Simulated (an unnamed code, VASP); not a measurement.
# GaN in two plane-wave programs, part 2 of 2

Aim: how closely do two programs agree when they are given the same cell, functional and k mesh? The cell is taken from a series of runs on this material, whose earlier steps may have relaxed, scaled, displaced or heated it; both programs get it as it stands.

VASP 6.6.1 and the unnamed code.

So far: Set-up; the unnamed code: dielectric response, LDA.

## 3. VASP: dielectric response, LDA

Level of this step: LDA; plane waves and PAW (Ga_d, N) (VASP).

The same cell, functional (in two slightly different forms) and mesh now go to VASP, with its own data sets.

Lines of VASP's logs that name or quote its potential files are left out.

File INCAR:

```
SYSTEM = GaN
PREC = Accurate
ENCUT = 520
EDIFF = 1E-08
NELM = 120
ISMEAR = 0
SIGMA = 0.01
LREAL = .FALSE.
ALGO = Normal
GGA = PW92
NBANDS = 24
LORBIT = 11
LWAVE = .FALSE.
LCHARG = .FALSE.
ISIF = 2
LEPSILON = .TRUE.
LASPH = .TRUE.
GGA_COMPAT = .FALSE.
KPAR = 2
```

File POSCAR:

```
GaN
1.0
    3.1800000000      0.0000000000      0.0000000000
   -1.5900000000      2.7539607840      0.0000000000
    0.0000000000      0.0000000000      5.1660000000
Ga N
2 2
Direct
    0.3333333334      0.6666666668      0.0000000000
    0.6666666668      0.3333333334      0.5000000000
    0.3333333334      0.6666666668      0.3750000000
    0.6666666668      0.3333333334      0.8750000000
```

File KPOINTS:

```
Automatic mesh
0
Gamma
6 6 4
0 0 0
```

PAW data sets: Ga_d and N (LDA family, release 64).

Launch:

```console
$ mpirun -np 2 vasp_std
```

Some long numbers in the logs are rounded to 6 decimals here.

The log of the run:

```text
[banner, memory and clock lines left out]
running    2 mpi-ranks, on    1 nodes
 distrk:  each k-point on    1 cores,    2 groups
 distr:  one band on    1 cores,    1 groups

 POSCAR found type information on POSCAR GaN
 POSCAR found :  2 types and       4 ions
|                                                                             |
|               ----> ADVICE to this user running VASP <----                  |
|                                                                             |
|     You enforced a specific xc type in the INCAR file but a different       |
|     [... a line on the potential file left out ...]
|     I HOPE YOU KNOW WHAT YOU ARE DOING!                                     |
|                                                                             |

 LDA part: xc-table for (Slater(with rela. corr.)+PW92), standard interpolation
 POSCAR, INCAR and KPOINTS ok, starting setup
 FFT: planning ... GRIDC
 FFT: planning ... GRID_SOFT
 FFT: planning ... GRID
 WAVECAR not read
 entering main loop
       N       E                     dE             d eps       ncg     rms          rms(c)
DAV:   1     0.267304649243E+03    0.26730E+03   -0.18364E+04  1080   0.281E+03
DAV:   2    -0.664967207854E+00   -0.26797E+03   -0.25753E+03  1112   0.507E+02
DAV:   3    -0.310097460368E+02   -0.30345E+02   -0.30103E+02  1168   0.140E+02
DAV:   4    -0.320030016884E+02   -0.99326E+00   -0.99185E+00  1368   0.270E+01
DAV:   5    -0.320155669511E+02   -0.12565E-01   -0.12564E-01  1152   0.283E+00    0.107E+01
DAV:   6    -0.279385155741E+02    0.40771E+01   -0.12929E+01  1744   0.542E+01    0.316E+00
DAV:   7    -0.279716443464E+02   -0.33129E-01   -0.13319E+00  1080   0.901E+00    0.258E+00
DAV:   8    -0.279346499587E+02    0.36994E-01   -0.29335E-01  1696   0.610E+00    0.118E+00
DAV:   9    -0.279106538366E+02    0.23996E-01   -0.85293E-02  1688   0.459E+00    0.355E-01
DAV:  10    -0.279113914102E+02   -0.73757E-03   -0.62797E-03  1080   0.584E-01    0.135E-01
DAV:  11    -0.279111906086E+02    0.20080E-03   -0.13120E-03  1536   0.660E-01    0.537E-02
DAV:  12    -0.279112056756E+02   -0.15067E-04   -0.13452E-04  1056   0.762E-02    0.683E-02
DAV:  13    -0.279112006176E+02    0.50580E-05   -0.30308E-06  1608   0.190E-02    0.674E-02
DAV:  14    -0.279111902862E+02    0.10331E-04   -0.80023E-06  1664   0.323E-02    0.442E-02
DAV:  15    -0.279111878403E+02    0.24459E-05   -0.24579E-06  1592   0.131E-02    0.353E-02
DAV:  16    -0.279111852360E+02    0.26043E-05   -0.16688E-06  1664   0.157E-02    0.263E-02
DAV:  17    -0.279111827959E+02    0.24401E-05   -0.55961E-06  1680   0.286E-02    0.738E-03
DAV:  18    -0.279111827715E+02    0.24447E-07   -0.11889E-06  1360   0.746E-03    0.166E-03
DAV:  19    -0.279111827715E+02   -0.20009E-10   -0.65124E-08  1248   0.208E-03
   1 F= -.27911183E+02 E0= -.27911183E+02  d E =-.249152E-12
 Linear response reoptimize wavefunctions to high precision
DAV:   1    -0.279111827751E+02   -0.35607E-08   -0.13215E-08  1192   0.823E-04
DAV:   2    -0.279111827751E+02   -0.47294E-10   -0.75356E-10   552   0.230E-04
 Linear response G [H, r] |phi>, progress :
  Direction:   1
       N       E                     dE             d eps       ncg     rms
RMM:   1    -0.891671631994E+02   -0.89167E+02    0.11443E+02  1218   0.342E+02
 LRF_COMMUTATOR internal error: the vector H(1)-e(1) S(1) |phi(0)> is not orthog
 onal to |phi(0)> (-1.015703226934506E-004,3.767819389821625E-015)
 LRF_COMMUTATOR internal error: the vector H(1)-e(1) S(1) |phi(0)> is not orthog
 onal to |phi(0)> (1.015703232476427E-004,2.393918396847994E-016)
 LRF_COMMUTATOR internal error: the vector H(1)-e(1) S(1) |phi(0)> is not orthog
 onal to |phi(0)> (-1.072162609865590E-004,1.009088645975709E-014)
 LRF_COMMUTATOR internal error: the vector H(1)-e(1) S(1) |phi(0)> is not orthog
 onal to |phi(0)> (1.072162607086424E-004,7.632783294297951E-015)
RMM:   2    -0.859680044774E+02    0.31992E+01   -0.25384E+02  1817   0.841E+01
 LRF_COMMUTATOR internal error: the vector H(1)-e(1) S(1) |phi(0)> is not orthog
 onal to |phi(0)> (-1.015703226951992E-004,1.977584762613560E-015)
 LRF_COMMUTATOR internal error: the vector H(1)-e(1) S(1) |phi(0)> is not orthog
 onal to |phi(0)> (1.015703232409501E-004,1.956768080901838E-015)
 LRF_COMMUTATOR internal error: the vector H(1)-e(1) S(1) |phi(0)> is not orthog
 onal to |phi(0)> (-1.072162609894317E-004,1.476076205708665E-014)
 LRF_COMMUTATOR internal error: the vector H(1)-e(1) S(1) |phi(0)> is not orthog
 onal to |phi(0)> (1.072162607057559E-004,-1.665334536937735E-016)
RMM:   3    -0.888968905620E+02   -0.29289E+01   -0.20238E+01  2042   0.273E+01
RMM:   4    -0.890375068325E+02   -0.14062E+00   -0.16244E+00  2078   0.643E+00
RMM:   5    -0.890540679504E+02   -0.16561E-01   -0.10199E-02  2103   0.180E+00
RMM:   6    -0.890710763720E+02   -0.17008E-01   -0.23376E-02  2114   0.621E-01
[...]
onal to |phi(0)> (1.252790873204762E-004,-1.107447467063594E-014)
 LRF_COMMUTATOR internal error: the vector H(1)-e(1) S(1) |phi(0)> is not orthog
 onal to |phi(0)> (-1.314501377690618E-004,5.560853460920365E-015)
 LRF_COMMUTATOR internal error: the vector H(1)-e(1) S(1) |phi(0)> is not orthog
 onal to |phi(0)> (-1.314501377983040E-004,-2.525757381022231E-015)
 LRF_COMMUTATOR internal error: the vector H(1)-e(1) S(1) |phi(0)> is not orthog
[...]
RMM:   2    -0.772005096115E+00   -0.65718E+00   -0.21488E-01  1947   0.232E+00
RMM:   3    -0.790568007065E+00   -0.18563E-01   -0.43537E-02  2046   0.661E-01
RMM:   4    -0.791461307134E+00   -0.89330E-03   -0.24166E-03  2057   0.169E-01
RMM:   5    -0.791535422322E+00   -0.74115E-04   -0.28259E-04  2050   0.465E-02
RMM:   6    -0.791543856637E+00   -0.84343E-05   -0.55971E-05  2070   0.164E-02
RMM:   7    -0.791546088432E+00   -0.22318E-05   -0.12439E-05  2044   0.588E-03
RMM:   8    -0.791546297809E+00   -0.20938E-06   -0.27713E-06  1957   0.241E-03
RMM:   9    -0.791546448679E+00   -0.15087E-06   -0.53099E-07  1728   0.869E-04
RMM:  10    -0.791546440132E+00    0.85470E-08   -0.12857E-07  1575   0.354E-04
RMM:  11    -0.791546445006E+00   -0.48744E-08   -0.66207E-08  1244   0.124E-04
 change of polarisation eV/A/(eV/A) component  2 :    -0.426     1.583    -0.072
 dielectric tensor                  component  2 :    -1.705     7.332    -0.287
 Linear response to external field (no local field effect), progress :
  Direction:   3
       N       E                     dE             d eps       ncg     rms          rms(c)
RMM:   1    -0.164599039041E+00   -0.16460E+00    0.29052E+00  1122   0.928E+00
RMM:   2    -0.650524903996E+00   -0.48593E+00   -0.10220E-01  1902   0.197E+00
RMM:   3    -0.659646797758E+00   -0.91219E-02   -0.14807E-02  1991   0.538E-01
RMM:   4    -0.660365267750E+00   -0.71847E-03   -0.14631E-03  2010   0.149E-01
RMM:   5    -0.660451722217E+00   -0.86454E-04   -0.25462E-04  2048   0.455E-02
RMM:   6    -0.660456018106E+00   -0.42959E-05   -0.27601E-05  2032   0.147E-02
RMM:   7    -0.660456944044E+00   -0.92594E-06   -0.43112E-06  2017   0.547E-03
RMM:   8    -0.660457044634E+00   -0.10059E-06   -0.32124E-07  1834   0.197E-03
RMM:   9    -0.660457124915E+00   -0.80281E-07   -0.12236E-07  1525   0.744E-04
RMM:  10    -0.660457116409E+00    0.85060E-08    0.11843E-07  1260   0.299E-04
RMM:  11    -0.660457132975E+00   -0.16566E-07   -0.11800E-08   960   0.125E-04
RMM:  12    -0.660457131428E+00    0.15467E-08    0.85771E-09   701   0.695E-05
 change of polarisation eV/A/(eV/A) component  3 :    -0.101    -0.072     1.321
 dielectric tensor                  component  3 :    -0.405    -0.286     6.283
 Linear response to external field, progress :
  Direction:   1
       N       E                     dE             d eps       ncg     rms          rms(c)
RMM:   1    -0.115685079757E+00   -0.11569E+00    0.33649E+00  2471   0.948E+00
RMM:   2    -0.654620437693E+00   -0.53894E+00   -0.20935E-01  4289   0.222E+00    0.125E+00
RMM:   3    -0.657445639559E+00   -0.28252E-02   -0.40279E-02  4277   0.895E-01    0.714E-01
RMM:   4    -0.675442481325E+00   -0.17997E-01   -0.12708E-02  4412   0.788E-01    0.478E-02
RMM:   5    -0.675909955883E+00   -0.46747E-03   -0.96598E-04  4492   0.193E-01    0.344E-02
RMM:   6    -0.676267628450E+00   -0.35767E-03   -0.87583E-05  4285   0.509E-02    0.130E-02
RMM:   7    -0.676589296910E+00   -0.32167E-03   -0.13888E-05  4472   0.196E-02    0.780E-04
RMM:   8    -0.676590710388E+00   -0.14135E-05    0.26009E-06  4604   0.579E-03    0.219E-04
RMM:   9    -0.676599410602E+00   -0.87002E-05    0.78818E-07  4440   0.183E-03    0.121E-04
RMM:  10    -0.676595363843E+00    0.40468E-05    0.29302E-07  4569   0.702E-04    0.252E-05
RMM:  11    -0.676595399020E+00   -0.35178E-07    0.18736E-07  3956   0.246E-04    0.116E-05
RMM:  12    -0.676595748327E+00   -0.34931E-06    0.20290E-07  2824   0.107E-04    0.370E-06
 change of polarisation eV/A/(eV/A) component  1 :     1.286    -0.160     0.000
 dielectric tensor                  component  1 :     6.142    -0.642     0.000
 Linear response to external field, progress :
  Direction:   2
       N       E                     dE             d eps       ncg     rms          rms(c)
RMM:   1    -0.116479449796E+00   -0.11648E+00    0.33569E+00  2481   0.936E+00
RMM:   2    -0.656390081711E+00   -0.53991E+00   -0.19624E-01  4330   0.218E+00    0.125E+00
RMM:   3    -0.657516788164E+00   -0.11267E-02   -0.35079E-02  4312   0.874E-01    0.715E-01
RMM:   4    -0.675509211771E+00   -0.17992E-01   -0.12727E-02  4431   0.787E-01    0.515E-02
RMM:   5    -0.675926733971E+00   -0.41752E-03   -0.10013E-03  4539   0.200E-01    0.395E-02
RMM:   6    -0.675973154936E+00   -0.46421E-04   -0.78763E-05  4278   0.517E-02    0.111E-02
RMM:   7    -0.676547563526E+00   -0.57441E-03   -0.20907E-05  4436   0.184E-02    0.165E-03
RMM:   8    -0.676588144383E+00   -0.40581E-04   -0.85889E-07  4568   0.569E-03    0.463E-04
RMM:   9    -0.676597212714E+00   -0.90683E-05    0.62123E-07  4420   0.220E-03    0.127E-04
RMM:  10    -0.676594661707E+00    0.25510E-05    0.59338E-07  4579   0.797E-04    0.656E-05
RMM:  11    -0.676595558527E+00   -0.89682E-06    0.53402E-07  4334   0.290E-04    0.142E-05
RMM:  12    -0.676595530999E+00    0.27527E-07    0.87963E-08  3234   0.110E-04    0.330E-06
 change of polarisation eV/A/(eV/A) component  2 :    -0.255     1.286    -0.000
 dielectric tensor                  component  2 :    -1.020     6.142    -0.000
 Linear response to external field, progress :
  Direction:   3
       N       E                     dE             d eps       ncg     rms          rms(c)
RMM:   1    -0.164599039041E+00   -0.16460E+00    0.29052E+00  1122   0.928E+00
RMM:   2    -0.650524757662E+00   -0.48593E+00   -0.10220E-01  1902   0.197E+00    0.123E+00
RMM:   3    -0.646658324313E+00    0.38664E-02   -0.18153E-02  1880   0.802E-01    0.699E-01
RMM:   4    -0.663921915552E+00   -0.17264E-01   -0.10329E-02  1945   0.715E-01    0.461E-02
RMM:   5    -0.665013054182E+00   -0.10911E-02   -0.87986E-04  1982   0.186E-01    0.361E-02
RMM:   6    -0.665463892409E+00   -0.45084E-03   -0.72710E-05  1880   0.473E-02    0.758E-03
RMM:   7    -0.665703012162E+00   -0.23912E-03   -0.85574E-06  1972   0.194E-02    0.367E-03
RMM:   8    -0.665644709049E+00    0.58303E-04   -0.16205E-06  1978   0.568E-03    0.755E-04
RMM:   9    -0.665644003614E+00    0.70544E-06   -0.48833E-07  2001   0.190E-03    0.257E-04
RMM:  10    -0.665639563224E+00    0.44404E-05   -0.14634E-07  2001   0.771E-04    0.126E-04
RMM:  11    -0.665637969397E+00    0.15938E-05   -0.58374E-08  1933   0.288E-04    0.299E-05
RMM:  12    -0.665638230054E+00   -0.26066E-06   -0.10499E-08  1336   0.107E-04    0.469E-06
 change of polarisation eV/A/(eV/A) component  3 :    -0.099    -0.070     1.267
 dielectric tensor                  component  3 :    -0.397    -0.280     6.067
 Born effective charges drift removed
```

OUTCAR, selected parts (step 3):

```text
ion  position               nearest neighbor table
   1  0.333  0.667  0.000-   3 1.94   4 1.95   4 1.95   4 1.95
   2  0.667  0.333  0.500-   4 1.94   3 1.95   3 1.95   3 1.95
   3  0.333  0.667  0.375-   1 1.94   2 1.95   2 1.95   2 1.95
   4  0.667  0.333  0.875-   2 1.94   1 1.95   1 1.95   1 1.95

  LATTYP: Found a hexagonal cell.
 ALAT       =     3.1800000000
 C/A-ratio  =     1.6245283019

 Subroutine GETGRP returns: Found 12 space group operations
 (whereof  6 operations were pure point group operations)

The static configuration has the point symmetry C_3v.
 The point group associated with its full space group is C_6v.

 Found     21 irreducible k-points:

   k-points           NKPTS =     21   k-points in BZ     NKDIM =     21   number of bands    NBANDS=     24

   dimension x,y,z NGX =    24 NGY =   24 NGZ =   40
   dimension x,y,z NGXF=    48 NGYF=   48 NGZF=   80

   ENCUT  =  520.0 eV  38.22 Ry    6.18 a.u.   5.91  5.91  9.61*2*pi/ulx,y,z

   NELECT =      36.0000    total number of electrons

 k-points in reciprocal lattice and weights: Automatic mesh
   0.00000000  0.00000000  0.00000000       0.007
   0.16666667  0.00000000  0.00000000       0.042
   0.33333333  0.00000000  0.00000000       0.042
   0.50000000  0.00000000  0.00000000       0.021
   0.16666667  0.16666667  0.00000000       0.042
   0.33333333  0.16666667  0.00000000       0.083
   0.33333333  0.33333333  0.00000000       0.014
   0.00000000  0.00000000  0.25000000       0.014
   0.16666667  0.00000000  0.25000000       0.083
[...]
0.33333333  0.16666667  0.50000000       0.083
   0.33333333  0.33333333  0.50000000       0.014

 average (electrostatic) potential at core
       1 -64.6282       2 -64.6282       3 -61.8632       4 -61.8632

  Total       -1.2342612     -1.2342612     -0.6404456      0.0000000      0.0000000      0.0000000
  in kB      -43.7097571    -43.7097571    -22.6805503      0.0000000      0.0000000      0.0000000
  external PRESSURE =     -36.7000215 kB  Pullay stress =       0.0000000 kB

  energy-cutoff  :      520.00
  volume of cell :       45.24
      direct lattice vectors                 reciprocal lattice vectors
     3.180000000  0.000000000  0.000000000     0.314465409  0.181556688  0.000000000
    -1.590000000  2.753960784  0.000000000     0.000000000  0.363113377  0.000000000
     0.000000000  0.000000000  5.166000000     0.000000000  0.000000000  0.193573364

 POSITION                                       TOTAL-FORCE (eV/Angst)
 -----------------------------------------------------------------------------------
      0.00000      1.83597      0.00000         0.000000      0.000000     -0.127727
      1.59000      0.91799      2.58300        -0.000000      0.000000     -0.127727
      0.00000      1.83597      1.93725        -0.000000      0.000000      0.127727
      1.59000      0.91799      4.52025         0.000000     -0.000000      0.127727
 -----------------------------------------------------------------------------------
    total drift:                               -0.000001     -0.000001      0.000464

 MACROSCOPIC STATIC DIELECTRIC TENSOR (including local field effects in DFT)
 ------------------------------------------------------
           6.142448    -0.000000     0.000000
          -0.000000     6.142448     0.000000
           0.000000     0.000000     6.066561
 ------------------------------------------------------

 PIEZOELECTRIC TENSOR (including local field effects)  for field in x, y, z        (C/m^2)
          XX          YY          ZZ          XY          YZ          ZX
  --------------------------------------------------------------------------------
  x     0.00000    -0.00000     0.00000    -0.00000     0.00000     0.56498
  y    -0.00000     0.00000    -0.00000     0.00000     0.56498     0.00000
  z     0.50171     0.50171    -1.00469     0.00000     0.00000    -0.00000

 BORN EFFECTIVE CHARGES (including local field effects) (in |e|, cummulative output)
 ---------------------------------------------------------------------------------
 ion    1
    1     2.61939     0.00000     0.00000
    2     0.00000     2.61939     0.00000
    3     0.00000     0.00000     2.72494
 ion    2
    1     2.61939     0.00000     0.00000
    2     0.00000     2.61939     0.00000
    3    -0.00000    -0.00000     2.72494
 ion    3
    1    -2.61939     0.00000     0.00000
    2     0.00000    -2.61939     0.00000
    3     0.00000     0.00000    -2.72494
 ion    4
    1    -2.61939     0.00000     0.00000
    2     0.00000    -2.61939    -0.00000
    3     0.00000     0.00000    -2.72494
```

The dielectric response converges more slowly with the mesh than energies do, so tensor and charges may still move on a finer one.

## 4. Differences

Known differences besides the potentials themselves: fixed occupations in the unnamed code, narrow Gaussian smearing in VASP; VASP's response is taken on the typed mesh, the unnamed code refines its own for the field response alone; the cutoff is 420 eV in the unnamed code and 520 eV in VASP; VASP's log shows a relativistic correction to its local exchange, the unnamed code's none; VASP's log repeats an internal error in its field response. Total energies have different zeros and are not compared.

Compared:

```csv
quantity,unnamed code,VASP,difference
ε∞ xx,5.76,6.14,-6.25 %
ε∞ yy,5.76,6.14,-6.25 %
ε∞ zz,5.89,6.07,-2.98 %
```

## 5. Summary of results

```
difference in ε∞ xx (dielectric response, LDA) : -6.3 %
```

What this shows: The difference in ε∞ xx is -6.3 % (dielectric response, LDA), beyond the 5 % picked in this series as the mark of a large difference. What causes the difference of the dielectric response, LDA pair stays open here. How closely two codes agree says nothing of how well the functional describes the real material.

## A fault in the set-up: too coarse a k mesh for the dielectric tensor

The dielectric tensor of VASP's dielectric run in step 3 comes from a 6×6×4 mesh. It converges far more slowly with the k mesh than the energy does, because the transitions with the least energy weigh most and often lie in a small part of the zone. VASP doesn't warn of that, so only denser meshes can show it.

The rerun has a denser mesh.

KPOINTS:

```
Automatic mesh
0
Gamma
12 12 8
0 0 0
```

The runs of the test:

| run | k mesh | ε∞ xx | ε∞ zz | Born charge xx of the first Ga (e) | Born charge xx of the first N (e) |
| --- | --- | --- | --- | --- | --- |
| first run | 6×6×4 | 6.142 | 6.067 | 2.619 | -2.619 |
| the same again | 6×6×4 | 6.142 | 6.067 | 2.619 | -2.619 |
| test | 9×9×6 | 5.751 | 5.851 | 2.594 | -2.594 |
| rerun | 12×12×8 | 5.699 | 5.819 | 2.592 | -2.592 |

The last step of the series changes these results by at most 0.053 in ε∞ and 0.002 e, which is about how well the rerun is converged in this setting. The first run was on 2 MPI ranks of AMD EPYC 7R43 (Zen 3), shared host. The new runs used another build of VASP 6.6.1, on 16 MPI ranks of AMD EPYC (Zen 4) in a virtual machine, shared host.

ε∞ xx goes from 6.142 to 5.699 (-7.2 %) and ε∞ zz goes from 6.067 to 5.819 (-4.1 %). The new values replace the first ones. The other numbers above are still those of the first settings.

Beside the unnamed code, whose run is unchanged and keeps its own mesh (differences are the unnamed code less VASP):

| quantity | unnamed code | VASP, first | VASP, rerun | difference, first | difference, rerun |
| --- | --- | --- | --- | --- | --- |
| ε∞ xx | 5.758 | 6.142 | 5.699 | -0.384 | +0.060 |
| ε∞ zz | 5.886 | 6.067 | 5.819 | -0.181 | +0.067 |

The rerun lies closer to the unnamed code in every row, so VASP's set-up was at least part of the first difference there.

[Lines on the potential files, build, host, timing and source positions are cut from VASP's logs without a mark.]

[Logs are printed without paths, hosts, clocks, repeated set-up lines and the standing remarks that a program may print on its own settings, such as how far it seeks lower states.]

[Hosts, paths, dates, database ids (printed as entryN), source tags and the programs' standing remarks are cut or masked in the printed files.]
